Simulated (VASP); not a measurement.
# LiPm3 (Pm-3m) in VASP: further runs

The runs below take LiPm3 through single point, with PBE.

Everything below comes from runs of VASP 6.6.1. Logs are shortened: lines on timing, memory, paths and dates and some standing lists are left out, and cuts for length are marked.

### Step 1. Starting point

Symmetry: Pm-3m, No. 221, cubic system. The conventional cell has a = 4.999 Å, b = 4.999 Å, c = 4.999 Å, α = 90.00°, β = 90.00°, γ = 90.00°. Around Pm (site symmetry 4/mmm) lie 8 Pm at 3.53 Å and 4 Li at 3.53 Å. Li (site symmetry m-3m) is surrounded by 12 Pm at 3.53 Å.

The cell comes from a database or a generator and needn't be the stable form of this composition.

### Step 2. Single point, PBE, collinear spin, ferromagnetic start

File INCAR:

```
SYSTEM = LiPm3
PREC = Accurate ; ENCUT = 520
EDIFF = 1E-7 ; ISMEAR = 0
SIGMA = 0.1 ; LREAL = .FALSE.
LASPH = .TRUE. ; NELM = 120
ALGO = Normal ; ISIF = 2
LWAVE = .FALSE. ; LCHARG = .FALSE.
ISPIN = 2 ; MAGMOM = 4 4 4 0
LORBIT = 11 ; LMAXMIX = 6
GGA = PE
```

File KPOINTS:

```
regular mesh
0
G
  6 6 6
  0 0 0
```

File POSCAR:

```
LiPm3
1.0
    4.9989420000      0.0000000000      0.0000000000
    0.0000000000      4.9989420000      0.0000000000
    0.0000000000      0.0000000000      4.9989420000
Pm Li
3 1
Direct
    0.0000000000      0.5000000000      0.5000000000
    0.5000000000      0.0000000000      0.5000000000
    0.5000000000      0.5000000000      0.0000000000
    0.0000000000      0.0000000000      0.0000000000
```

Potentials or basis: VASP PAW PBE potentials, release 64 (Pm_3, Li_sv), 4f in core.

Launch:

```
> cat potpaw_PBE.64/Pm_3/POTCAR potpaw_PBE.64/Li_sv/POTCAR > POTCAR
> mpirun -np 1 vasp_std > vasp.out
```

OUTCAR:

```text
SYSTEM = LiPm3
   PREC = Accurate
   ENCUT = 520
   EDIFF = 1E-7
   ISMEAR = 0
   LREAL = .FALSE.
   LASPH = .TRUE.
   NELM = 120
   ISIF = 2
   ISPIN = 2
   LORBIT = 11
   GGA = PE

 ion  position               nearest neighbor table
   1  0.000  0.500  0.500-   2 3.53   3 3.53   3 3.53   2 3.53   2 3.53   3 3.53   3 3.53   2 3.53

   2  0.500  0.000  0.500-   1 3.53   3 3.53   3 3.53   1 3.53   3 3.53   3 3.53   1 3.53   1 3.53

   3  0.500  0.500  0.000-   1 3.53   2 3.53   1 3.53   2 3.53   2 3.53   2 3.53   1 3.53   1 3.53

   4  0.000  0.000  0.000-

  LATTYP: Found a simple cubic cell.
 ALAT       =     4.9989420000

  Lattice vectors:

 A1 = (   4.9989420000,   0.0000000000,   0.0000000000)
 A2 = (   0.0000000000,   4.9989420000,   0.0000000000)
 A3 = (   0.0000000000,   0.0000000000,   4.9989420000)

Analysis of symmetry for initial positions (statically):
=====================================================================
 Subroutine PRICEL returns:
 Original cell was already a primitive cell.

 Routine SETGRP: Setting up the symmetry group for a
 simple cubic supercell.

 Subroutine GETGRP returns: Found 48 space group operations
 (whereof 48 operations were pure point group operations)
 out of a pool of 48 trial point group operations.

The static configuration has the point symmetry O_h .

Analysis of symmetry for dynamics (positions and initial velocities):
=====================================================================
 Subroutine PRICEL returns:
 Original cell was already a primitive cell.

 Routine SETGRP: Setting up the symmetry group for a
 simple cubic supercell.

 Subroutine GETGRP returns: Found 48 space group operations
 (whereof 48 operations were pure point group operations)
 out of a pool of 48 trial point group operations.

The dynamic configuration has the point symmetry O_h .

Analysis of structural, dynamic, and magnetic symmetry:
=====================================================================
 Subroutine PRICEL returns:
 Original cell was already a primitive cell.

 Routine SETGRP: Setting up the symmetry group for a
 simple cubic supercell.

 Subroutine GETGRP returns: Found 48 space group operations
 (whereof 48 operations were pure point group operations)
 out of a pool of 48 trial point group operations.

The overall configuration has the point symmetry O_h .

 Subroutine INISYM returns: Found 48 space group operations
 (whereof 48 operations are pure point group operations),
 and found     1 'primitive' translations

----------------------------------------------------------------------------------------

                                     Primitive cell

  volume of cell :     124.9207

  direct lattice vectors                    reciprocal lattice vectors
     4.998942000  0.000000000  0.000000000     0.200042329  0.000000000  0.000000000
     0.000000000  4.998942000  0.000000000     0.000000000  0.200042329  0.000000000
     0.000000000  0.000000000  4.998942000     0.000000000  0.000000000  0.200042329

  length of vectors
     4.998942000  4.998942000  4.998942000     0.200042329  0.200042329  0.200042329

  position of ions in fractional coordinates (direct lattice)
     0.000000000  0.500000000  0.500000000
     0.500000000  0.000000000  0.500000000
     0.500000000  0.500000000  0.000000000
     0.000000000  0.000000000  0.000000000

  ion indices of the primitive-cell ions
   primitive index   ion index
                 1           1
                 2           2
                 3           3
                 4           4

----------------------------------------------------------------------------------------

 KPOINTS: regular mesh

Automatic generation of k-mesh.
 Grid dimensions read from file:
 generate k-points for:    6    6    6

 Generating k-lattice:

  Cartesian coordinates                     Fractional coordinates (reciprocal lattice)
     0.033340388  0.000000000  0.000000000     0.166666667  0.000000000  0.000000000
     0.000000000  0.033340388  0.000000000     0.000000000  0.166666667  0.000000000
     0.000000000  0.000000000  0.033340388     0.000000000  0.000000000  0.166666667

  Length of vectors
     0.033340388  0.033340388  0.033340388

  Shift w.r.t. Gamma in fractional coordinates (k-lattice)
     0.000000000  0.000000000  0.000000000

 Subroutine IBZKPT returns following result:
 ===========================================

 Found     20 irreducible k-points:

 Following reciprocal coordinates:
            Coordinates               Weight
  0.000000  0.000000  0.000000      1.000000
  0.166667  0.000000  0.000000      6.000000
  0.333333  0.000000  0.000000      6.000000
  0.500000  0.000000  0.000000      3.000000
  0.166667  0.166667  0.000000     12.000000
  0.333333  0.166667  0.000000     24.000000
[... 12 lines left out ...]
  0.500000  0.500000  0.333333      6.000000
  0.500000  0.500000  0.500000      1.000000
   k-points           NKPTS =     20   k-points in BZ     NKDIM =     20   number of bands    NBANDS=     28
   number of dos      NEDOS =    301   number of ions     NIONS =      4
   total plane-waves  NPLWV =  64000
   dimension x,y,z NGX =    40 NGY =   40 NGZ =   40
   dimension x,y,z NGXF=    80 NGYF=   80 NGZF=   80
   ions per type =               3   1
   NGX,Y,Z   is equivalent  to a cutoff of  13.30, 13.30, 13.30 a.u.
   NGXF,Y,Z  is equivalent  to a cutoff of  26.60, 26.60, 26.60 a.u.
 SYSTEM =  LiPm3
   PREC   = accura    normal or accurate (medium, high low for compatibility)
   ISTART =      0    job   : 0-new  1-cont  2-samecut
   ICHARG =      2    charge: 1-file 2-atom 10-const
   ISPIN  =      2    spin polarized calculation?
   LNONCOLLINEAR =      F non collinear calculations
   LSORBIT =      F    spin-orbit coupling
   LASPH  =      T    aspherical Exc in radial PAW
   ENCUT  =  520.0 eV  38.22 Ry    6.18 a.u.   9.29  9.29  9.29*2*pi/ulx,y,z
   NELM   =    120;   NELMIN=  2; NELMDL= -5     # of ELM steps
   EDIFF  = 0.1E-06   stopping-criterion for ELM
   LREAL  =      F    real-space projection
   EDIFFG = 0.1E-05   stopping-criterion for IOM
   NSW    =      0    number of steps for IOM
   IBRION =     -1    ionic relax: 0-MD 1-quasi-New 2-CG
   NFREE  =      0    steps in history (QN), initial steepest desc. (CG)
   ISIF   =      2    stress and relaxation
   ISYM   =      2    0-nonsym 1-usesym 2-fastsym
   POTIM  = 0.5000    time-step for ionic-motion
   TEBEG  =    0.0;   TEEND  =   0.0 temperature during run
   PSTRESS=    0.0 pullay stress
   NELECT =      36.0000    total number of electrons
   NUPDOWN=      -1.0000    fix difference up-down
   EMIN   =  10.00;   EMAX   =-10.00  energy-range for DOS
   EFERMI =   0.00;   METHOD = LEGACY
   ISMEAR =     0;   SIGMA  =   0.10  broadening in eV -4-tet -1-fermi 0-gaus
   EFERMI_NEDOS =   21; number of points for ismear=-14 and -15
   IALGO  =     38    algorithm
   IMIX   =      4    mixing-type and parameters
     AMIX     =   0.40;   BMIX     =  1.00
     AMIX_MAG =   1.60;   BMIX_MAG =  1.00
  volume/ion in A,a.u.               =      31.23       210.75
  Fermi-wavevector in a.u.,A,eV,Ry     =   1.081345  2.043446 15.909385  1.169307
  Thomas-Fermi vector in A             =   2.217359
   LORBIT       =     11    0 simple, 1 ext, 2 COOP (PROOUT), +10 PAW based schemes
   GGA     = PE    functional components
   LHFCALC =     F    Hartree Fock is set to
   AEXX    =    0.0000 exact exchange contribution
   IVDW    =     0    specifies the selected vdW correction
   LEPSILON=     F    determine dielectric tensor
   LRPA    =     F    only Hartree local field effects (RPA)
 spin polarized calculation
 Gauss-broadening in eV      SIGMA  =   0.10
  energy-cutoff  :      520.00
  volume of cell :      124.92
 maximum number of plane-waves:      3407
 NGX is ok and might be reduce to    40
   NGX = 19   NGY = 19   NGZ = 19

 number of electron      36.0000000 magnetization      12.0000000

 number of electron      36.0000013 magnetization       0.0004196

 Free energy of the ion-electron system (eV)
  ---------------------------------------------------
  ext. energy  EPLUGINS =         0.00000000
  ---------------------------------------------------
  free energy    TOTEN  =       -15.33397270 eV

  energy without entropy =      -15.30357484  energy(sigma->0) =      -15.31877377

 E-fermi :   2.5775     XC(G=0):  -9.2358

 val. band max:        2.5571423226   @ k =   0.5000   0.1667   0.0000
 cond. band min:       2.6162421904   @ k =   0.3333   0.3333   0.3333
 fundamental gap:      0.0590998678
 Fermi energy:         2.5774862969

 spin component 1

 k-point     1 :       0.0000    0.0000    0.0000
  band No.  band energies     occupation
      1     -43.0962      1.00000
      2     -36.9647      1.00000
      3     -36.8116      1.00000
      4     -36.8116      1.00000
      5     -17.6004      1.00000
      6     -17.6004      1.00000
[... 20 lines left out ...]
     27       7.4886      0.00000
     28       7.4886      0.00000

 k-point     2 :       0.1667    0.0000    0.0000
  band No.  band energies     occupation
      1     -43.0962      1.00000
      2     -36.9557      1.00000
      3     -36.8207      1.00000
      4     -36.8116      1.00000
      5     -17.5703      1.00000
      6     -17.5703      1.00000
[... 20 lines left out ...]
     27       6.8720      0.00000
     28       7.4852      0.00000

 k-point     3 :       0.3333    0.0000    0.0000
  band No.  band energies     occupation
      1     -43.0962      1.00000
      2     -36.9325      1.00000
      3     -36.8441      1.00000
      4     -36.8113      1.00000
      5     -17.4970      1.00000
      6     -17.4970      1.00000
[... 491 lines left out ...]
      2     -36.8620      1.00000
      3     -36.8619      1.00000
      4     -36.8619      1.00000
      5     -17.8274      1.00000
      6     -17.5342      1.00000
[... 20 lines left out ...]
     27       5.6205      0.00000
     28       6.3054      0.00000

 k-point    20 :       0.5000    0.5000    0.5000
  band No.  band energies     occupation
      1     -43.0961      1.00000
      2     -36.8618      1.00000
      3     -36.8618      1.00000
      4     -36.8618      1.00000
      5     -17.8874      1.00000
      6     -17.5335      1.00000
[... 20 lines left out ...]
     27       5.3263      0.00000
     28       6.4598      0.00000
 Fermi energy:         2.5774862969

 spin component 2

 k-point     1 :       0.0000    0.0000    0.0000
  band No.  band energies     occupation
      1     -43.0963      1.00000
      2     -36.9646      1.00000
      3     -36.8116      1.00000
      4     -36.8116      1.00000
      5     -17.6004      1.00000
      6     -17.6004      1.00000
[... 20 lines left out ...]
     27       7.4886      0.00000
     28       7.4886      0.00000

 k-point     2 :       0.1667    0.0000    0.0000
  band No.  band energies     occupation
      1     -43.0962      1.00000
      2     -36.9557      1.00000
      3     -36.8207      1.00000
      4     -36.8115      1.00000
      5     -17.5703      1.00000
      6     -17.5703      1.00000
[... 20 lines left out ...]
     27       6.8721      0.00000
     28       7.4852      0.00000

 k-point     3 :       0.3333    0.0000    0.0000
  band No.  band energies     occupation
      1     -43.0962      1.00000
      2     -36.9325      1.00000
      3     -36.8441      1.00000
      4     -36.8113      1.00000
      5     -17.4969      1.00000
      6     -17.4969      1.00000
[... 492 lines left out ...]
      3     -36.8619      1.00000
      4     -36.8619      1.00000
      5     -17.8273      1.00000
      6     -17.5341      1.00000
[... 20 lines left out ...]
     27       5.6206      0.00000
     28       6.3055      0.00000

 k-point    20 :       0.5000    0.5000    0.5000
  band No.  band energies     occupation
      1     -43.0962      1.00000
      2     -36.8618      1.00000
      3     -36.8618      1.00000
      4     -36.8618      1.00000
      5     -17.8874      1.00000
      6     -17.5335      1.00000
[... 20 lines left out ...]
     27       5.3263      0.00000
     28       6.4598      0.00000

------------------------ aborting loop because EDIFF is reached ----------------------------------------

  FORCE on cell =-STRESS in cart. coord.  units (eV):
  Direction    XX          YY          ZZ          XY          YZ          ZX
  --------------------------------------------------------------------------------------
  -------------------------------------------------------------------------------------
  Total       -0.0645836     -0.0645836     -0.0645836      0.0000000      0.0000000     -0.0000000
  in kB       -0.8283210     -0.8283210     -0.8283210      0.0000000      0.0000000     -0.0000000
  external PRESSURE =      -0.8283210 kB  Pullay stress =       0.0000000 kB

 VOLUME and BASIS-vectors are now :
 -----------------------------------------------------------------------------
  energy-cutoff  :      520.00
  volume of cell :      124.92
      direct lattice vectors                 reciprocal lattice vectors
     4.998942000  0.000000000  0.000000000     0.200042329  0.000000000  0.000000000
     0.000000000  4.998942000  0.000000000     0.000000000  0.200042329  0.000000000
     0.000000000  0.000000000  4.998942000     0.000000000  0.000000000  0.200042329

 POSITION                                       TOTAL-FORCE (eV/Angst)
 -----------------------------------------------------------------------------------
      0.00000      2.49947      2.49947         0.000000      0.000000      0.000000
      2.49947      0.00000      2.49947         0.000000      0.000000      0.000000
      2.49947      2.49947      0.00000         0.000000      0.000000      0.000000
      0.00000      0.00000      0.00000         0.000000      0.000000      0.000000
 -----------------------------------------------------------------------------------
    total drift:                                0.000000     -0.000000     -0.000000

  FREE ENERGIE OF THE ION-ELECTRON SYSTEM (eV)
  ---------------------------------------------------
  free  energy   TOTEN  =       -15.3339727010 eV

  energy  without entropy=      -15.3035748388  energy(sigma->0) =      -15.31877377

 total charge

# of ion       s       p       d       tot
------------------------------------------
    1        2.265   6.055   1.129   9.449
    2        2.265   6.055   1.129   9.449
    3        2.265   6.055   1.129   9.449
    4        2.036   0.047   0.000   2.083
--------------------------------------------------
tot          8.831  18.212   3.387  30.431

 magnetization (x)

# of ion       s       p       d       tot
------------------------------------------
    1        0.000   0.000   0.000   0.000
    2        0.000   0.000   0.000   0.000
    3        0.000   0.000   0.000   0.000
    4       -0.000  -0.000   0.000  -0.000
--------------------------------------------------
tot          0.000   0.000   0.000   0.000
```

Run time: 2.2 min. Hardware: 1 thread of Intel Xeon Platinum 8488C (Sapphire Rapids), shared host; peak memory 0.34 GiB.

Results:

```
Free energy                                           : -15.3340 eV
Band gap on the k mesh                                : none (metal or under the smearing width)
Net moment                                            : 0.00 μB per cell
Valence electrons inside the program's atomic spheres : Pm 9.45; Li 2.08
```

Caveat: the cutoff is under 1.25 times the usual one of these potentials, so pressure, stress and relaxed cells hold a basis-set (Pulay) error; the magnetic or orbital state may not be the lowest; spin-orbit coupling is left out, which moves the levels of the heavy elements; the 4f electrons are frozen in the core as for a trivalent ion, so they carry no moment and show no levels. The state reached can hang on the start; a lower one may exist.

### Step 3. Single point, PBE, collinear spin, ferromagnetic start

File run.py:

```python
from ase.calculators.vasp import Vasp
from ase.dft.bandgap import bandgap
from ase.io import read

atoms = read('LiPm3.xyz')
atoms.set_initial_magnetic_moments([4.0, 4.0, 4.0, 0.0])
calc = Vasp(
    directory='calc',
    xc='pbe',
    pp='PBE',
    setups='materialsproject',
    prec='Accurate',
    encut=520,
    ediff=1e-06,
    ismear=0,
    sigma=0.1,
    lreal=False,
    lasph=True,
    nelm=100,
    algo='Normal',
    isif=2,
    lwave=False,
    lcharg=False,
    ispin=2,
    lorbit=11,
    lmaxmix=6,
    kpts=[6, 6, 6],
    gamma=True,
)
atoms.calc = calc

print('energy (eV):', atoms.get_potential_energy())
print('free energy (eV):', atoms.get_potential_energy(force_consistent=True))
print('forces (eV/A):')
print(atoms.get_forces())
print('stress (eV/A^3, Voigt):', atoms.get_stress())
print('Fermi level (eV):', calc.get_fermi_level())
print('moment (muB):', atoms.get_magnetic_moment())
print('site moments (muB):', atoms.get_magnetic_moments())
gap, top, bottom = bandgap(calc)
print('band gap (eV):', gap, 'from (spin, k, band)', top, 'to', bottom)
```

File LiPm3.xyz:

```xyz
4
Lattice="4.9989420000 0.0000000000 0.0000000000 0.0000000000 4.9989420000 0.0000000000 0.0000000000 0.0000000000 4.9989420000" Properties=species:S:1:pos:R:3 pbc="T T T"
Pm     0.0000000000      2.4994710000      2.4994710000
Pm     2.4994710000      0.0000000000      2.4994710000
Pm     2.4994710000      2.4994710000      0.0000000000
Li     0.0000000000      0.0000000000      0.0000000000
```

Potentials or basis: VASP PAW PBE potentials, release 64 (Pm_3, Li_sv), 4f in core.

Launch:

```
> python run.py
```

It took 2.2 min on 1 thread of Intel Xeon Platinum 8488C (Sapphire Rapids), shared host; peak memory 0.34 GiB.

It converged, with:

```yaml
Free_energy: -15.3340 eV
Band_gap_on_the_k_mesh: none (metal or under the smearing width)
Net_moment: 0.00 μB per cell
Valence_electrons_inside_the_program's_atomic_spheres: Pm 9.45; Li 2.08
```

Levels at points of the mesh, in eV from the Fermi level:
Spin up:
```csv
k point,band 16,band 17,band 18,band 19,band 20,band 21
"(0.00, 0.00, 0.00)",-0.85,-0.85,-0.65,-0.65,-0.65,2.67
"(0.50, 0.00, 0.00)",-1.13,-0.23,0.06,0.06,0.69,1.47
"(0.50, 0.50, 0.00)",-0.77,-0.26,-0.18,0.42,0.42,0.52
"(0.50, 0.50, 0.50)",-1.32,-1.32,1.20,1.20,1.20,1.46
```
Spin down:
| k point | band 16 | band 17 | band 18 | band 19 | band 20 | band 21 |
| --- | --- | --- | --- | --- | --- | --- |
| (0.00, 0.00, 0.00) | -0.85 | -0.85 | -0.65 | -0.65 | -0.65 | 2.67 |
| (0.50, 0.00, 0.00) | -1.13 | -0.23 | 0.06 | 0.06 | 0.69 | 1.47 |
| (0.50, 0.50, 0.00) | -0.77 | -0.26 | -0.18 | 0.42 | 0.42 | 0.52 |
| (0.50, 0.50, 0.50) | -1.32 | -1.32 | 1.20 | 1.20 | 1.20 | 1.46 |

Caveat: the cutoff is under 1.25 times the usual one of these potentials, so pressure, stress and relaxed cells hold a basis-set (Pulay) error; the magnetic or orbital state may not be the lowest; spin-orbit coupling is left out, which moves the levels of the heavy elements; the 4f electrons are frozen in the core as for a trivalent ion, so they carry no moment and show no levels.

### Step 4. For comparison

An earlier run on the cell as given: functional PBE; potentials or basis VASP PAW PBE potentials, release 64 (Pm, Li_sv); cutoff 520 eV; k mesh 6 × 6 × 6; occupations fermi-dirac, width 0.05 eV; collinear spin, ferromagnetic start; starting moments [4.0, 4.0, 4.0, 0.0] μB.

- Band gap on the k mesh: none (metal or under the smearing width)
- Net moment: 16.69 μB per cell
- Site moments: Pm +4.71; Li +0.01 μB
- Valence electrons inside the program's atomic spheres: Pm 12.44; Li 2.09

The «fundamental gap» in VASP's log is the distance between the sampled levels on either side of the Fermi energy, which even a metal has on a finite mesh.

Checking the settings:

There is a warning in the output of one of the VASP runs behind these results (LiPm3, PBE, 6×6×6 mesh):

```
Your highest band is occupied at some k-points! Unless you are
performing a calculation for an insulator or semiconductor, without
unoccupied bands, you have included TOO FEW BANDS!! Please increase
the parameter NBANDS in file INCAR to ensure that the highest band
is unoccupied at all k-points. It is always recommended to include
a few unoccupied bands to accelerate the convergence of
molecular-dynamics runs (even for insulators or semiconductors),
since the presence of unoccupied bands improves wavefunction
prediction and helps to suppress 'band-crossings'.
```

With 36 bands the highest one wasn't always empty. A run without an empty band can't tell whether further states should be occupied, and if they should, its results are off.

So the calculation was run again with this line in the INCAR, and nothing else changed:

```
NBANDS = 51
```

The warning no longer appears.

|  | first run | second run |
| --- | --- | --- |
| size of the cell's net moment (μB) | 16.69 | 16.69 |

Here the values hardly move, which could only be known by checking.

Both runs used VASP 6.6.1, the later one in a build with local bug fixes. The second took 6.1 min on one core of an Intel Xeon 6975P-C, on a shared host.
